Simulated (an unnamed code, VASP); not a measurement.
# TiO2 in two plane-wave programs, part 2 of 2

One calculation is typed for both programs; each brings its own data sets. How far apart do they land? The cell is taken from a series of runs on this material, whose earlier steps may have relaxed, scaled, displaced or heated it; both programs get it as it stands.

VASP 6.6.1 and the unnamed code.

So far: Set-up; the unnamed code: zone-centre phonons, PBE.

## (3) VASP: zone-centre phonons, PBE

Level of this step: PBE, no spin polarisation; plane waves and PAW (Ti_sv, O) (VASP).

The same cell, functional and mesh now go to VASP, with its own data sets.

Lines of VASP's logs that name or quote its potential files are left out.

INCAR reads:

```
SYSTEM = TiO2
PREC = Accurate
ENCUT = 600
EDIFF = 1E-08
NELM = 120
ISMEAR = 0
SIGMA = 0.01
LREAL = .FALSE.
ALGO = Normal
GGA = PE
NBANDS = 18
LASPH = .TRUE.
LORBIT = 11
LWAVE = .FALSE.
LCHARG = .FALSE.
ISIF = 2
LDIPOL = .TRUE.
IDIPOL = 3
DIPOL = 0.5 0.5 0.353
LVHAR = .TRUE.
IBRION = 8
GGA_COMPAT = .FALSE.
EFERMI = MIDGAP
NELMDL = -8
KPAR = 2
```

POSCAR reads:

```
TiO2
1.0
    2.9892727574      0.0000000000      0.0000000000
   -1.4946363787      2.5887861468      0.0000000000
    0.0000000000      0.0000000000     28.3080000000
Ti O
1 2
Direct
    0.0000000000      0.0000000000      0.3532570298
    0.3333333333      0.6666666667      0.3873464766
    0.6666666667      0.3333333333      0.3191675830
```

KPOINTS reads:

```
Automatic mesh
0
Gamma
9 9 1
0 0 0
```

Potentials, in the order of the species: Ti_sv and O (PBE family, release 64).

Started as:

```
> mpirun -np 2 vasp_std
```

Numbers of over 12 decimals in the logs are rounded to 6 here.

What it wrote:

```text
[banner, memory and clock lines left out]
running    2 mpi-ranks, on    1 nodes
 distrk:  each k-point on    1 cores,    2 groups
 distr:  one band on    1 cores,    1 groups

 POSCAR found type information on POSCAR TiO
 POSCAR found :  2 types and       3 ions
 LDA part: xc-table for (Slater+PW92), standard interpolation
 POSCAR, INCAR and KPOINTS ok, starting setup
 FFT: planning ... GRIDC
 FFT: planning ... GRID_SOFT
 FFT: planning ... GRID
 WAVECAR not read
 entering main loop
       N       E                     dE             d eps       ncg     rms          rms(c)
DAV:   1     0.237828417596E+03    0.23783E+03   -0.12143E+04   528   0.117E+03
DAV:   2     0.421669672714E+01   -0.23361E+03   -0.22441E+03   598   0.297E+02
DAV:   3    -0.334337999263E+02   -0.37650E+02   -0.37507E+02   660   0.125E+02
DAV:   4    -0.348114941652E+02   -0.13777E+01   -0.13759E+01   638   0.240E+01
DAV:   5    -0.348925858889E+02   -0.81092E-01   -0.81086E-01   702   0.399E+00
DAV:   6    -0.348932921315E+02   -0.70624E-03   -0.70620E-03   598   0.469E-01
DAV:   7    -0.348933170293E+02   -0.24898E-04   -0.24897E-04   704   0.706E-02
DAV:   8    -0.348933171880E+02   -0.15878E-06   -0.15870E-06   590   0.701E-03    0.219E+01
DAV:   9    -0.272885817991E+02    0.76047E+01   -0.50052E+01   548   0.805E+01    0.975E+00
DAV:  10    -0.267586650257E+02    0.52992E+00   -0.13646E+01   530   0.342E+01    0.705E+00
DAV:  11    -0.265602847208E+02    0.19838E+00   -0.23291E+00   478   0.183E+01    0.234E+00
DAV:  12    -0.265338886235E+02    0.26396E-01   -0.19978E-01   536   0.410E+00    0.168E+00
DAV:  13    -0.265105827239E+02    0.23306E-01   -0.34629E-02   516   0.211E+00    0.104E+00
DAV:  14    -0.265010046563E+02    0.95781E-02   -0.60656E-02   532   0.289E+00    0.242E-01
[...]
DAV:  24    -0.265011229320E+02   -0.24604E-04   -0.17732E-06   546   0.616E-03    0.142E-03
DAV:  25    -0.265011248307E+02   -0.18987E-05   -0.12091E-07   570   0.431E-03    0.890E-04
DAV:  26    -0.265011298474E+02   -0.50166E-05   -0.11544E-07   528   0.236E-03    0.653E-04
DAV:  27    -0.265011305653E+02   -0.71795E-06   -0.52758E-09   472   0.532E-04    0.417E-04
DAV:  28    -0.265011311158E+02   -0.55050E-06   -0.56770E-09   350   0.491E-04    0.120E-04
DAV:  29    -0.265011311824E+02   -0.66588E-07   -0.66851E-10   376   0.263E-04    0.262E-05
DAV:  30    -0.265011312203E+02   -0.37886E-07   -0.34889E-11   314   0.991E-05    0.225E-05
DAV:  31    -0.265011312280E+02   -0.76757E-08    0.87898E-11   330   0.884E-05
   1 F= -.26501131E+02 E0= -.26501131E+02  d E =0.000000E+00
 Linear response reoptimize wavefunctions to high precision
DAV:   1    -0.265011312322E+02   -0.42646E-08    0.21142E-10   370   0.453E-05
DAV:   2    -0.265011312322E+02    0.50932E-10    0.20816E-10   282   0.131E-05
 Linear response DOF=           4
 Linear response progress:
  Degree of freedom:   1/  4
       N       E                     dE             d eps       ncg     rms          rms(c)
RMM:   1    -0.714780876852E+00   -0.71478E+00    0.71082E+00   912   0.127E+02
RMM:   2    -0.690501260748E+00    0.24280E-01   -0.15213E-01  1512   0.372E+00    0.270E-01
RMM:   3    -0.688383047348E+00    0.21182E-02   -0.26711E-02  1805   0.102E+00    0.143E-01
RMM:   4    -0.687478576881E+00    0.90447E-03   -0.15080E-02  1896   0.512E-01    0.256E-02
RMM:   5    -0.688313565504E+00   -0.83499E-03   -0.28299E-03  2101   0.213E-01    0.234E-02
RMM:   6    -0.689276676050E+00   -0.96311E-03   -0.36655E-04  1971   0.877E-02    0.969E-03
RMM:   7    -0.689672105638E+00   -0.39543E-03   -0.12609E-04  2040   0.489E-02    0.589E-03
RMM:   8    -0.689563991832E+00    0.10811E-03   -0.63707E-05  2140   0.256E-02    0.190E-03
RMM:   9    -0.689441016919E+00    0.12297E-03   -0.34584E-05  2091   0.160E-02    0.234E-03
RMM:  10    -0.689530450972E+00   -0.89434E-04   -0.21076E-05  1997   0.104E-02    0.206E-04
RMM:  11    -0.689531396684E+00   -0.94571E-06   -0.15687E-05  2272   0.666E-03    0.137E-04
RMM:  12    -0.689540884281E+00   -0.94876E-05   -0.85326E-06  2231   0.462E-03    0.298E-04
RMM:  13    -0.689543619434E+00   -0.27352E-05   -0.57694E-06  2274   0.329E-03    0.336E-04
[...]
RMM:  24    -0.689534088256E+00    0.18621E-06   -0.75168E-07  2074   0.434E-04    0.226E-05
RMM:  25    -0.689534032596E+00    0.55660E-07   -0.62414E-07  1980   0.383E-04    0.233E-05
RMM:  26    -0.689534005618E+00    0.26979E-07   -0.57603E-07  2012   0.337E-04    0.304E-05
RMM:  27    -0.689534011714E+00   -0.60967E-08   -0.46614E-07  2167   0.293E-04    0.339E-05
RMM:  28    -0.689534031408E+00   -0.19693E-07   -0.41434E-07  2025   0.267E-04    0.442E-05
RMM:  29    -0.689534018971E+00    0.12436E-07   -0.33873E-07  2104   0.239E-04    0.563E-05
RMM:  30    -0.689533963590E+00    0.55382E-07   -0.30808E-07  2020   0.210E-04    0.650E-05
RMM:  31    -0.689533968745E+00   -0.51554E-08   -0.24311E-07  2060   0.184E-04    0.656E-05
RMM:  32    -0.689533971142E+00   -0.23972E-08   -0.32148E-07  1938   0.162E-04    0.675E-05
 first order change of Fermi-energy   0.10776E-02
 force on displaced ion       1 direction 1 :  -1.285   0.000   0.000
 Linear response progress:
  Degree of freedom:   2/  4
       N       E                     dE             d eps       ncg     rms          rms(c)
RMM:   1    -0.977018890154E+00   -0.97702E+00    0.19402E+00   438   0.123E+02
RMM:   2    -0.984285118840E+00   -0.72662E-02   -0.13386E-01   732   0.322E+00    0.468E-01
RMM:   3    -0.971559480282E+00    0.12726E-01   -0.45999E-02   785   0.139E+00    0.551E-01
[... 3 lines left out ...]
RMM:   7    -0.967552248478E+00   -0.74177E-03   -0.26010E-04   846   0.995E-02    0.147E-02
RMM:   8    -0.968161828934E+00   -0.60958E-03   -0.16759E-04   837   0.652E-02    0.745E-03
RMM:   9    -0.968363227507E+00   -0.20140E-03   -0.31680E-05   893   0.305E-02    0.369E-03
RMM:  10    -0.968525534727E+00   -0.16231E-03   -0.18055E-05   880   0.211E-02    0.302E-03
RMM:  11    -0.968703688576E+00   -0.17815E-03   -0.17651E-05   879   0.167E-02    0.148E-03
RMM:  12    -0.968730921164E+00   -0.27233E-04   -0.24752E-05   912   0.114E-02    0.157E-03
RMM:  13    -0.968727701533E+00    0.32196E-05   -0.21488E-05   907   0.657E-03    0.499E-04
RMM:  14    -0.968720631832E+00    0.70697E-05   -0.23933E-05   916   0.462E-03    0.338E-04
[...]
RMM:  34    -0.968681835081E+00   -0.11290E-06    0.44686E-06   811   0.671E-05    0.519E-06
RMM:  35    -0.968681932781E+00   -0.97700E-07    0.36592E-06   782   0.594E-05    0.607E-06
RMM:  36    -0.968682012790E+00   -0.80009E-07    0.31451E-06   788   0.529E-05    0.698E-06
RMM:  37    -0.968682081552E+00   -0.68762E-07    0.25401E-06   759   0.473E-05    0.764E-06
RMM:  38    -0.968682139235E+00   -0.57683E-07    0.22024E-06   757   0.425E-05    0.829E-06
RMM:  39    -0.968682188148E+00   -0.48912E-07    0.17873E-06   749   0.383E-05    0.881E-06
RMM:  40    -0.968682228494E+00   -0.40346E-07    0.15923E-06   733   0.348E-05    0.927E-06
RMM:  41    -0.968682265152E+00   -0.36659E-07    0.12220E-06   730   0.317E-05    0.967E-06
 first order change of Fermi-energy   0.27515E+00
 force on displaced ion       1 direction 3 :   0.000  -0.000 -62.973
 Linear response progress:
  Degree of freedom:   3/  4
       N       E                     dE             d eps       ncg     rms          rms(c)
RMM:   1    -0.371443315354E+00   -0.37144E+00    0.15919E-01  3388   0.399E+00
RMM:   2    -0.356508693103E+00    0.14935E-01   -0.16224E-02  2810   0.101E+00    0.179E-01
RMM:   3    -0.358595357869E+00   -0.20867E-02   -0.43185E-03  3243   0.342E-01    0.977E-02
[... 12 lines left out ...]
RMM:  16    -0.360838863985E+00    0.57799E-07   -0.23591E-08  3725   0.167E-04    0.708E-06
RMM:  17    -0.360838774660E+00    0.89325E-07   -0.49946E-08  3731   0.102E-04    0.551E-06
RMM:  18    -0.360838782261E+00   -0.76009E-08    0.13024E-08  3673   0.658E-05    0.494E-06
 first order change of Fermi-energy  -0.32764E+00
 force on displaced ion       2 direction 1 :  -7.255   0.003  -0.002
 Linear response progress:
  Degree of freedom:   4/  4
       N       E                     dE             d eps       ncg     rms          rms(c)
RMM:   1    -0.423885962112E+00   -0.42389E+00    0.83819E-02   923   0.483E+00
RMM:   2    -0.390577980725E+00    0.33308E-01   -0.20023E-02   844   0.105E+00    0.338E-01
RMM:   3    -0.391281594955E+00   -0.70361E-03   -0.88116E-03   851   0.561E-01    0.232E-01
RMM:   4    -0.391060608780E+00    0.22099E-03   -0.22704E-03   853   0.312E-01    0.106E-01
RMM:   5    -0.392024957276E+00   -0.96435E-03   -0.99842E-04   917   0.172E-01    0.232E-02
RMM:   6    -0.391953099711E+00    0.71858E-04   -0.29476E-04   972   0.885E-02    0.132E-02
RMM:   7    -0.391977857274E+00   -0.24758E-04   -0.85022E-05  1028   0.437E-02    0.127E-02
RMM:   8    -0.391986992331E+00   -0.91351E-05   -0.20316E-05  1033   0.220E-02    0.176E-02
RMM:   9    -0.391987879371E+00   -0.88704E-06   -0.13697E-05   929   0.261E-02    0.524E-03
RMM:  10    -0.392006382916E+00   -0.18504E-04   -0.52886E-06   935   0.942E-03    0.265E-03
RMM:  11    -0.392029815883E+00   -0.23433E-04    0.18371E-06   934   0.821E-03    0.123E-03
RMM:  12    -0.392034671495E+00   -0.48556E-05    0.11255E-05   973   0.405E-03    0.153E-03
RMM:  13    -0.392031121388E+00    0.35501E-05    0.51497E-06   939   0.270E-03    0.807E-04
RMM:  14    -0.392028561676E+00    0.25597E-05    0.28328E-06  1004   0.176E-03    0.345E-04
[...]
RMM:  22    -0.392017691265E+00   -0.13584E-08   -0.31145E-07  1036   0.573E-05    0.270E-06
RMM:  23    -0.392017738024E+00   -0.46759E-07   -0.82731E-10   944   0.457E-05    0.240E-06
RMM:  24    -0.392017775729E+00   -0.37705E-07   -0.23400E-07   987   0.358E-05    0.103E-06
RMM:  25    -0.392017819121E+00   -0.43391E-07    0.39949E-08   977   0.297E-05    0.778E-07
RMM:  26    -0.392017831844E+00   -0.12723E-07   -0.16229E-07  1018   0.239E-05    0.609E-07
RMM:  27    -0.392017842145E+00   -0.10302E-07    0.32082E-08   974   0.213E-05    0.123E-07
RMM:  28    -0.392017842699E+00   -0.55394E-09   -0.13390E-07   888   0.198E-05    0.141E-07
RMM:  29    -0.392017846285E+00   -0.35853E-08   -0.57843E-08   843   0.192E-05    0.147E-07
 first order change of Fermi-energy  -0.18346E+01
 force on displaced ion       2 direction 3 :   0.000   0.000  -7.740
 Linear response finished
```

From OUTCAR (step 3):

```text
ion  position               nearest neighbor table
   1  0.000  0.000  0.353-   3 1.98   2 1.98   3 1.98   2 1.98   3 1.98   2 1.98
   2  0.333  0.667  0.387-   1 1.98   1 1.98   1 1.98
   3  0.667  0.333  0.319-   1 1.98   1 1.98   1 1.98

  LATTYP: Found a hexagonal cell.
 ALAT       =     2.9892727574
 C/A-ratio  =     9.4698618351

 Subroutine GETGRP returns: Found 12 space group operations
 (whereof  6 operations were pure point group operations)

The static configuration has the point symmetry C_3v.
 The point group associated with its full space group is D_3d.

 Found     12 irreducible k-points:

   k-points           NKPTS =     12   k-points in BZ     NKDIM =     12   number of bands    NBANDS=     18

   dimension x,y,z NGX =    24 NGY =   24 NGZ =  240
   dimension x,y,z NGXF=    48 NGYF=   48 NGZF=  480

   ENCUT  =  600.0 eV  44.10 Ry    6.64 a.u.   5.97  5.97 56.54*2*pi/ulx,y,z

   NELECT =      24.0000    total number of electrons

 k-points in reciprocal lattice and weights: Automatic mesh
   0.00000000  0.00000000  0.00000000       0.012
   0.11111111  0.00000000  0.00000000       0.074
   0.22222222  0.00000000  0.00000000       0.074
   0.33333333  0.00000000  0.00000000       0.074
   0.44444444  0.00000000  0.00000000       0.074
   0.11111111  0.11111111  0.00000000       0.074
   0.22222222  0.11111111  0.00000000       0.148
   0.33333333  0.11111111  0.00000000       0.148
   0.44444444  0.11111111  0.00000000       0.074
   0.22222222  0.22222222  0.00000000       0.074
   0.33333333  0.22222222  0.00000000       0.148
   0.33333333  0.33333333  0.00000000       0.025

 dipolmoment           0.000000      0.000000      0.000000 electrons x Angstroem

 average (electrostatic) potential at core
       1 -86.9891       2 -80.0844       3 -80.0844

  Total        0.1451567      0.1451567      0.0185659      0.0000000      0.0000000      0.0000000
  in kB        1.0616391      1.0616391      0.1357859      0.0000000      0.0000000      0.0000000
  external PRESSURE =       0.7530214 kB  Pullay stress =       0.0000000 kB

  energy-cutoff  :      600.00
  volume of cell :      219.06
      direct lattice vectors                 reciprocal lattice vectors
     2.989272757  0.000000000  0.000000000     0.334529526  0.193140712  0.000000000
    -1.494636379  2.588786147  0.000000000     0.000000000  0.386281424  0.000000000
     0.000000000  0.000000000 28.308000000     0.000000000  0.000000000  0.035325703

 POSITION                                       TOTAL-FORCE (eV/Angst)
 -----------------------------------------------------------------------------------
      0.00000      0.00000     10.00000        -0.000000     -0.000000      0.000000
     -0.00000      1.72586     10.96500        -0.000000      0.000000      0.053904
      1.49464      0.86293      9.03500         0.000000     -0.000000     -0.053904
 -----------------------------------------------------------------------------------
    total drift:                               -0.000000     -0.000000      0.000062

 Eigenvectors and eigenvalues of the dynamical matrix
 ----------------------------------------------------

   1 f  =   19.628202 THz   123.327628 2PiTHz  654.726334 cm-1    81.175683 meV
             X         Y         Z           dx          dy          dz
      0.000000  0.000000 10.000000     0.000000   -0.000000   -0.935978
     -0.000000  1.725857 10.965004     0.000000   -0.000000    0.248943
      1.494636  0.862929  9.034996     0.000000    0.000000    0.248943

   2 f  =   17.386552 THz   109.242925 2PiTHz  579.952935 cm-1    71.904967 meV
             X         Y         Z           dx          dy          dz
      0.000000  0.000000 10.000000     0.000000   -0.000000   -0.000000
     -0.000000  1.725857 10.965004     0.000000   -0.000000    0.707107
      1.494636  0.862929  9.034996     0.000000    0.000000   -0.707107

   3 f  =   14.556207 THz    91.459345 2PiTHz  485.542795 cm-1    60.199607 meV
             X         Y         Z           dx          dy          dz
      0.000000  0.000000 10.000000    -0.000000   -0.000000    0.000000
     -0.000000  1.725857 10.965004    -0.000005   -0.707107   -0.000000
      1.494636  0.862929  9.034996     0.000005    0.707107   -0.000000

   4 f  =   14.556207 THz    91.459345 2PiTHz  485.542795 cm-1    60.199607 meV
             X         Y         Z           dx          dy          dz
      0.000000  0.000000 10.000000    -0.000000   -0.000000    0.000000
     -0.000000  1.725857 10.965004    -0.707107    0.000005    0.000000
      1.494636  0.862929  9.034996     0.707107   -0.000005    0.000000

   5 f  =    4.039461 THz    25.380681 2PiTHz  134.741912 cm-1    16.705860 meV
             X         Y         Z           dx          dy          dz
      0.000000  0.000000 10.000000     0.000001   -0.634062   -0.000000
     -0.000000  1.725857 10.965004    -0.000001    0.546793   -0.000000
      1.494636  0.862929  9.034996    -0.000001    0.546793   -0.000000

   6 f  =    4.039461 THz    25.380681 2PiTHz  134.741912 cm-1    16.705860 meV
             X         Y         Z           dx          dy          dz
      0.000000  0.000000 10.000000    -0.634062   -0.000001    0.000000
     -0.000000  1.725857 10.965004     0.546793    0.000001   -0.000000
      1.494636  0.862929  9.034996     0.546793    0.000001    0.000000

   7 f/i=    0.005905 THz     0.037105 2PiTHz    0.196986 cm-1     0.024423 meV
             X         Y         Z           dx          dy          dz
      0.000000  0.000000 10.000000    -0.544454   -0.549123   -0.000000
     -0.000000  1.725857 10.965004    -0.315674   -0.318381    0.000000
      1.494636  0.862929  9.034996    -0.315674   -0.318381    0.000000

   8 f/i=    0.005905 THz     0.037105 2PiTHz    0.196986 cm-1     0.024423 meV
             X         Y         Z           dx          dy          dz
      0.000000  0.000000 10.000000    -0.549123    0.544454   -0.000000
     -0.000000  1.725857 10.965004    -0.318381    0.315674   -0.000000
      1.494636  0.862929  9.034996    -0.318381    0.315674   -0.000000

   9 f/i=   11.387264 THz    71.548287 2PiTHz  379.838225 cm-1    47.093917 meV
             X         Y         Z           dx          dy          dz
      0.000000  0.000000 10.000000    -0.000000   -0.000000   -0.352058
     -0.000000  1.725857 10.965004    -0.000000   -0.000000   -0.661836
      1.494636  0.862929  9.034996     0.000000   -0.000000   -0.661836

 ELASTIC MODULI CONTR FROM IONIC RELAXATION (kBar)
 Direction    XX          YY          ZZ          XY          YZ          ZX
 --------------------------------------------------------------------------------
 XX        -141.2728   -137.6407   -206.1637      0.0000     17.1394     -0.0000
 YY        -137.6407   -141.2728   -206.1637      0.0000    -17.1394     -0.0000
 ZZ        -206.1637   -206.1637   -304.7789      0.0000      0.0000     -0.0000
 XY           0.0000      0.0000      0.0000     -1.8160      0.0000     19.5526
 YZ          17.1394    -17.1394      0.0000      0.0000   -161.7590     -0.0000
 ZX          -0.0000     -0.0000     -0.0000     19.5526     -0.0000   -210.5156
 --------------------------------------------------------------------------------

 vacuum level on the upper side and lower side of the slab         1.779         1.779
```

This run has no spin polarisation, so a moment on Ti, if there is one, isn't seen. The gap is read on the k-mesh alone, so it is an upper bound where the band edges lie off the mesh. Energies printed during the response cycles are not total energies of the cell.

## (4) Side by side

Known differences besides the potentials themselves: fixed occupations in the unnamed code, narrow Gaussian smearing in VASP; the unnamed code cuts the interaction across the vacuum, VASP repeats the sheet with a dipole correction (LDIPOL); the cutoff is 420 eV in the unnamed code and 600 eV in VASP. Total energies have different zeros and are not compared.

The two programs side by side:

```csv
quantity,unnamed code,VASP,difference
frequency 1 of the sorted lists (cm⁻¹),0.0,-379.8,+379.8
```

That frequency is where the two lists differ most. Here are all the zone-centre modes by rising frequency (cm⁻¹; imaginary ones negative). Three are rigid translations and should lie at zero:

```csv
program,modes
unnamed code,"0.0, 0.0, 0.0, 110.9, 110.9, 480.4, 480.4, 577.3, 617.6"
VASP,"-379.8, -0.2, -0.2, 134.7, 134.7, 485.5, 485.5, 580.0, 654.7"
```

Not compared: the zone-centre modes one by one (VASP has an acoustic mode far from zero). Where the cell holds vacuum, a pressure given here is an average over it and none of the material.

## (5) Outcome

| Property | Result |
| --- | --- |
| difference in frequency 1 of the sorted lists (zone-centre phonons, PBE) | 380 cm⁻¹ |

The difference in frequency 1 of the sorted lists is 380 cm⁻¹ (zone-centre phonons, PBE). What causes the difference of the zone-centre phonons, PBE pair stays open here. How closely two codes agree says nothing of how well the functional describes the real material.

## A fault in the set-up: the dipole correction in a response run

The input of VASP's phonon run in step 3 combines linear response (IBRION = 8) with the dipole correction (LDIPOL). VASP doesn't warn of that, but in this version the combination can spoil the modes that move atoms along the normal. The modes show it: a free slab can be moved in any direction at no cost, so three of them must be zero, yet only two lie within 10 cm⁻¹ of zero.

The rerun leaves the dipole correction out. Changes to INCAR:

```diff
-LDIPOL = .TRUE.
-IDIPOL = 3
-DIPOL = 0.5 0.5 0.353
-LVHAR = .TRUE.
-KPAR = 2
+KPAR = 4
```

KPAR shares the k points among the ranks. Before and after:

| run | LDIPOL |
| --- | --- |
| first run | on |
| rerun | off |
| finite displacements | on |

The modes in cm⁻¹, with imaginary ones negative and each column sorted, so that a row need not be the same vibration throughout:

| no. | first run | rerun | finite displacements | unnamed code, unchanged |
| --- | --- | --- | --- | --- |
| 1 | -379.8 | -0.2 | -0.2 | 0.0 |
| 2 | -0.2 | -0.1 | -0.1 | 0.0 |
| 3 | -0.2 | -0.1 | -0.1 | 0.0 |
| 4 | 134.7 | 134.5 | 134.7 | 110.9 |
| 5 | 134.7 | 134.5 | 134.7 | 110.9 |
| 6 | 485.5 | 485.5 | 484.7 | 480.4 |
| 7 | 485.5 | 485.5 | 484.7 | 480.4 |
| 8 | 580.0 | 578.4 | 578.0 | 577.3 |
| 9 | 654.7 | 615.6 | 618.7 | 617.6 |

Finite displacements (IBRION = 6) are an independent check, and do work with the dipole correction. Row by row, the rerun and that check differ by at most 3.2 cm⁻¹. Differences are taken before rounding. The first run was on 2 MPI ranks of AMD EPYC 9R45 (Zen 5), shared host. The new runs used another build of VASP 6.6.1, on 4 MPI ranks of AMD EPYC (Zen 3) in a virtual machine, shared host.

Row by row, the first run and the rerun differ most at no. 1 (-379.8 against -0.2 cm⁻¹) and no. 9 (654.7 against 615.6 cm⁻¹). Row by row, the rerun and the unnamed code differ most at no. 4 (134.5 against 110.9 cm⁻¹) and no. 5 (134.5 against 110.9 cm⁻¹). These values supersede the first ones. Other numbers and conclusions above still rest on the first settings, and may be off too.

[Lines on the potential files, build, host, timing and source positions are cut from VASP's logs without a mark.]

[Logs are printed without paths, hosts, clocks, repeated set-up lines and the standing remarks that a program may print on its own settings, such as how far it seeks lower states.]

[Hosts, paths, dates, database ids (printed as entryN), source tags and the programs' standing remarks are cut or masked in the printed files.]

[VASP runs that did not converge can be left out without a line of their own.]
